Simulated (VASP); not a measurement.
# CdS (Hawleyite): what moves the LDA gap besides the functional, part 2 of 2

How far does the LDA gap of CdS (Hawleyite) depend on cutoff, mesh and cell? The starting structure is a measured crystal structure from the Crystallography Open Database. Cell and atoms stay as given unless a step says otherwise.

VASP 6.6.1.

Results so far: reference 0.886 eV; cell and atoms relaxed by LDA 0.957 eV; no band path 0.886 eV.

## Step 5: Bands with a cutoff of 440 eV

Level of this step: LDA; plane waves and PAW (Cd, S) (VASP).

Against step 2 the input has ENCUT = 440.

The input, INCAR:

```
SYSTEM = CdS
PREC = Accurate
ENCUT = 440
EDIFF = 1E-06
NELM = 100
ISMEAR = 0
SIGMA = 0.03
LREAL = .FALSE.
ALGO = Normal
GGA = CA
NBANDS = 21
LORBIT = 11
LWAVE = .FALSE.
LCHARG = .FALSE.
KPAR = 4
```

The input, POSCAR:

```
CdS
1.0
    0.0000000000      2.9165000000      2.9165000000
    2.9165000000      0.0000000000      2.9165000000
    2.9165000000      2.9165000000      0.0000000000
Cd S
1 1
Direct
    0.0000000000      0.0000000000      0.0000000000
    0.7500000000      0.7500000000      0.7500000000
```

The input, KPOINTS:

```
Automatic mesh
0
Gamma
6 6 6
0 0 0
```

The input, KPOINTS_OPT:

```
Line mode
10
Line-mode
Reciprocal
  0.00000000   0.00000000   0.00000000 GAMMA
  0.50000000   0.00000000   0.50000000 X

  0.50000000   0.00000000   0.50000000 X
  0.50000000   0.25000000   0.75000000 W

  0.50000000   0.25000000   0.75000000 W
  0.37500000   0.37500000   0.75000000 K

  0.37500000   0.37500000   0.75000000 K
  0.00000000   0.00000000   0.00000000 GAMMA

  0.00000000   0.00000000   0.00000000 GAMMA
  0.50000000   0.50000000   0.50000000 L

  0.50000000   0.50000000   0.50000000 L
  0.62500000   0.25000000   0.62500000 U

  0.62500000   0.25000000   0.62500000 U
  0.50000000   0.25000000   0.75000000 W

  0.50000000   0.25000000   0.75000000 W
  0.50000000   0.50000000   0.50000000 L

  0.50000000   0.50000000   0.50000000 L
  0.37500000   0.37500000   0.75000000 K

  0.62500000   0.25000000   0.62500000 U
  0.50000000   0.00000000   0.50000000 X
```

PAW data sets: Cd and S (LDA family, release 64).

On the command line:

```
> mpirun -np 4 vasp_std
```

The log of the run:

```text
[... set-up lines as in an earlier step ...]
 entering main loop
       N       E                     dE             d eps       ncg     rms          rms(c)
DAV:   1     0.103786074601E+03    0.10379E+03   -0.76977E+03   704   0.672E+02
DAV:   2    -0.337387241209E+01   -0.10716E+03   -0.10039E+03   772   0.204E+02
DAV:   3    -0.788663907944E+01   -0.45128E+01   -0.44864E+01   812   0.423E+01
DAV:   4    -0.791061909001E+01   -0.23980E-01   -0.23977E-01   772   0.308E+00
[...]
DAV:  11    -0.739359352288E+01   -0.90676E-05   -0.39490E-05   770   0.377E-02    0.253E-02
DAV:  12    -0.739359089184E+01    0.26310E-05   -0.49353E-06   817   0.245E-02    0.764E-03
DAV:  13    -0.739359096208E+01   -0.70234E-07   -0.84589E-07   520   0.473E-03
   1 F= -.73935910E+01 E0= -.73935910E+01  d E =-.131684E-26
 Start KPOINTS_OPT (optional k-point list driver)
k-point batch [1-16\100]
       N       E                     dE             ncg
DAV:   1     0.396978413259E+03   -0.57392E+04      712
DAV:   2    -0.135129338753E+04   -0.17483E+04      770
DAV:   3    -0.142219562936E+04   -0.70902E+02      831
DAV:   4    -0.142255375512E+04   -0.35813E+00      757
DAV:   5    -0.142255666608E+04   -0.29110E-02      848
DAV:   6    -0.142255670224E+04   -0.36164E-04      752
DAV:   7    -0.142255670275E+04   -0.50953E-06      790
[...]
k-point batch [97-100\100]
       N       E                     dE             ncg
DAV:   1     0.710859657231E+04   -0.25382E+04      184
DAV:   2     0.673638912455E+04   -0.37221E+03      209
DAV:   3     0.672167046572E+04   -0.14719E+02      198
DAV:   4     0.672159375109E+04   -0.76715E-01      183
DAV:   5     0.672159309056E+04   -0.66053E-03      216
DAV:   6     0.672159308164E+04   -0.89168E-05      188
DAV:   7     0.672159308151E+04   -0.13552E-06      184
```

It took 6.2 s on 4 MPI ranks of AMD EPYC 9R45, shared host; peak memory 0.49 GiB; 23 s of CPU time.

OUTCAR, selected parts (step 5):

```text
  Total       -0.6751936     -0.6751936     -0.6751936      0.0000000      0.0000000      0.0000000
  in kB      -21.8033352    -21.8033352    -21.8033352      0.0000000      0.0000000      0.0000000
  external PRESSURE =     -21.8033352 kB  Pullay stress =       0.0000000 kB

  FREE ENERGIE OF THE ION-ELECTRON SYSTEM (eV)
  ---------------------------------------------------
  free  energy   TOTEN  =        -7.3935909621 eV

  energy  without entropy=       -7.3935909621  energy(sigma->0) =       -7.39359096

[... 2 parts as in an earlier step ...]

[... 2 further parts left out ...]
[key lines of the parts left out:]
E-fermi :   1.3497
```

With a cutoff of 440 eV the gap is 0.890 eV, +0.004 eV from the reference.

## Step 6: Bands with a 10×10×10 mesh

Against step 2 the input has a 10×10×10 mesh.

Changes to INCAR since step 5:

```diff
@@ -2,3 +2,3 @@
 PREC = Accurate
-ENCUT = 440
+ENCUT = 350
 EDIFF = 1E-06
```

POSCAR is that of step 5.

The input, KPOINTS:

```
Automatic mesh
0
Gamma
10 10 10
0 0 0
```

KPOINTS_OPT is that of step 5.

On the command line:

```
> mpirun -np 4 vasp_std
```

The log of the run:

```text
[... set-up lines as in an earlier step ...]
 entering main loop
       N       E                     dE             d eps       ncg     rms          rms(c)
DAV:   1     0.876020079194E+02    0.87602E+02   -0.70676E+03  2118   0.571E+02
DAV:   2    -0.442793322878E+01   -0.92030E+02   -0.87007E+02  2277   0.182E+02
DAV:   3    -0.789384501402E+01   -0.34659E+01   -0.34475E+01  2398   0.365E+01
DAV:   4    -0.791122742742E+01   -0.17382E-01   -0.17381E-01  2214   0.255E+00
[...]
DAV:  11    -0.739456778112E+01   -0.77173E-05   -0.34500E-05  2222   0.329E-02    0.217E-02
DAV:  12    -0.739456549569E+01    0.22854E-05   -0.40580E-06  2397   0.212E-02    0.669E-03
DAV:  13    -0.739456556862E+01   -0.72934E-07   -0.85705E-07  1416   0.468E-03
   1 F= -.73945656E+01 E0= -.73945656E+01  d E =-.410934E-26
 Start KPOINTS_OPT (optional k-point list driver)
k-point batch [1-47\100]
       N       E                     dE             ncg
DAV:   1     0.351909970454E+03   -0.16401E+05     2094
DAV:   2    -0.400848556325E+04   -0.43604E+04     2275
DAV:   3    -0.417384937194E+04   -0.16536E+03     2392
DAV:   4    -0.417464010102E+04   -0.79073E+00     2242
DAV:   5    -0.417464642361E+04   -0.63226E-02     2427
DAV:   6    -0.417464649627E+04   -0.72663E-04     2259
DAV:   7    -0.417464649718E+04   -0.91293E-06     2033
[...]
k-point batch [95-100\100]
       N       E                     dE             ncg
DAV:   1     0.203271153616E+05   -0.31285E+04      268
DAV:   2     0.197603248002E+05   -0.56679E+03      290
DAV:   3     0.197386288305E+05   -0.21696E+02      307
DAV:   4     0.197385269658E+05   -0.10186E+00      277
DAV:   5     0.197385261508E+05   -0.81496E-03      315
DAV:   6     0.197385261411E+05   -0.96989E-05      300
DAV:   7     0.197385261410E+05   -0.12395E-06      251
```

Elapsed: 8.6 s, on 4 MPI ranks; peak memory 0.56 GiB.

OUTCAR, selected parts (step 6):

```text
  Total       -0.7405325     -0.7405325     -0.7405325      0.0000000      0.0000000      0.0000000
  in kB      -23.9132591    -23.9132591    -23.9132591      0.0000000      0.0000000      0.0000000
  external PRESSURE =     -23.9132591 kB  Pullay stress =       0.0000000 kB

 POSITION                                       TOTAL-FORCE (eV/Angst)
 -----------------------------------------------------------------------------------
      0.00000      0.00000      0.00000         0.000000      0.000000      0.000000
      4.37475      4.37475      4.37475        -0.000000     -0.000000     -0.000000
 -----------------------------------------------------------------------------------
    total drift:                               -0.000000     -0.000000     -0.000000

  FREE ENERGIE OF THE ION-ELECTRON SYSTEM (eV)
  ---------------------------------------------------
  free  energy   TOTEN  =        -7.3945655686 eV

  energy  without entropy=       -7.3945655686  energy(sigma->0) =       -7.39456557

[... 1 part as in an earlier step ...]

[... 2 further parts left out ...]
[key lines of the parts left out:]
E-fermi :   1.3434
```

With a 10×10×10 mesh the gap is 0.888 eV, +0.002 eV from the reference.

## Step 7: All runs side by side

| run | gap (eV) | change (eV) | core minutes |
| --- | --- | --- | --- |
| reference | 0.886 | - | 0.387 |
| cell and atoms relaxed by LDA | 0.957 | 0.071 | 0.4 |
| no band path | 0.886 | 0.0 | 0.12 |
| a cutoff of 440 eV | 0.89 | 0.004 | 0.413 |
| a 10×10×10 mesh | 0.888 | 0.002 | 0.573 |

Core minutes are wall time times ranks of the run shown, on a shared host.

## Step 8: What came out

```yaml
reference_gap: 0.886 eV
gap_with_cell_and_atoms_relaxed_by_lda: 0.957 eV
gap_with_no_band_path: 0.886 eV
gap_with_a_cutoff_of_440_ev: 0.890 eV
gap_with_a_10x10x10_mesh: 0.888 eV
```

**Reading.** Among the runs that read a gap along the path, the one with cell and atoms relaxed by LDA moves it most, by +0.071 eV. On finer settings it changes by +0.004 eV with a cutoff of 440 eV and +0.002 eV with a 10×10×10 mesh. The functional's own error isn't tested here. Further runs on this material are not shown.

## Correction: the frequency grid was too coarse

The input and log of the run discussed here aren't shown above.

One setting of the run of G0W0 on LDA for CdS with 232 bands and a gap of 1.710 eV needs a second look, although the log doesn't warn of it: the frequency grid. NOMEGA = 40 has to cover frequencies up to 176 eV, and near 10 eV its points are 0.76 eV apart. A coarse grid also brings a wide broadening, because the default CSHIFT goes as OMEGAMAX/NOMEGA, and that shifts the quasiparticle levels.

The rerun takes more frequencies, sets the end of the grid's dense part (OMEGAMAX), and fixes CSHIFT so that grid and broadening can be tested one at a time. After a fresh ground state and empty bands, the GW step runs with these changes:

```diff
-NOMEGA = 40
+NOMEGA = 384
+MAXMEM = 1400
+OMEGAMAX = 30
+CSHIFT = 0.2
```

MAXMEM only caps each rank's memory. Started by `mpirun -np 4 vasp_std`, it gives these band edges in OUTCAR:

```text
 k-point   1 :       0.0000    0.0000    0.0000
  band No.  KS-energies  QP-energies   sigma(KS)   V_xc(KS)     V^pw_x(r,r')   Z            occupation Imag(sigma)
    ...
      9       2.5173       1.9467     -14.7110     -13.9086     -16.8583       0.7111       2.0000       0.0223
     10       3.3413       3.6011      -9.9993     -10.3536      -5.7211       0.7333       0.0000      -0.0815
```

All runs of the test:

| run | NOMEGA | OMEGAMAX (eV) | CSHIFT (eV) | spacing near 10 eV (eV) | gap (eV) | wall time |
| --- | --- | --- | --- | --- | --- | --- |
| first run | 40 | default | default | 0.76 | 1.710 | 15 s |
| the same again | 40 | default | default | 0.76 | 1.710 | 25 s |
| test | 192 | 30 | 0.4 | 0.29 | 1.711 | 36 s |
| test | 192 | 30 | 0.2 | 0.29 | 1.657 | 35 s |
| rerun | 384 | 30 | 0.2 | 0.15 | 1.654 | 56 s |
| test | 384 | 30 | 0.1 | 0.15 | 1.653 | 54 s |

Doubling the grid from 192 to 384 points moves the gap by 3 meV. Halving the broadening from 0.4 to 0.2 eV moves it by 54 meV, and halving it again by 2 meV. The rerun is thus converged in the frequency integration to about 0.03 eV. Differences are taken before rounding. The first run was on 4 MPI ranks of AMD EPYC 9R45 (Zen 5), shared host. The new runs used another build of VASP 6.6.1, on 4 MPI ranks of AMD EPYC (Zen 4) in a virtual machine, shared host.

The quasiparticle gap on this mesh is 1.65 eV, not 1.71 eV: the first grid put it 0.06 eV (3 %) too high. Anything else that rests on VASP's first quasiparticle levels still carries the first grid's error. Convergence in the bands, the response cutoff and the k mesh is a separate matter, which this test doesn't settle.

[Lines on the potential files, build, host, timing and source positions are cut from VASP's logs without a mark.]

[Logs are printed without paths, hosts, clocks, repeated set-up lines and the standing remarks that a program may print on its own settings, such as how far it seeks lower states.]

[Hosts, paths, dates, database ids (printed as entryN), source tags and the programs' standing remarks are cut or masked in the printed files.]
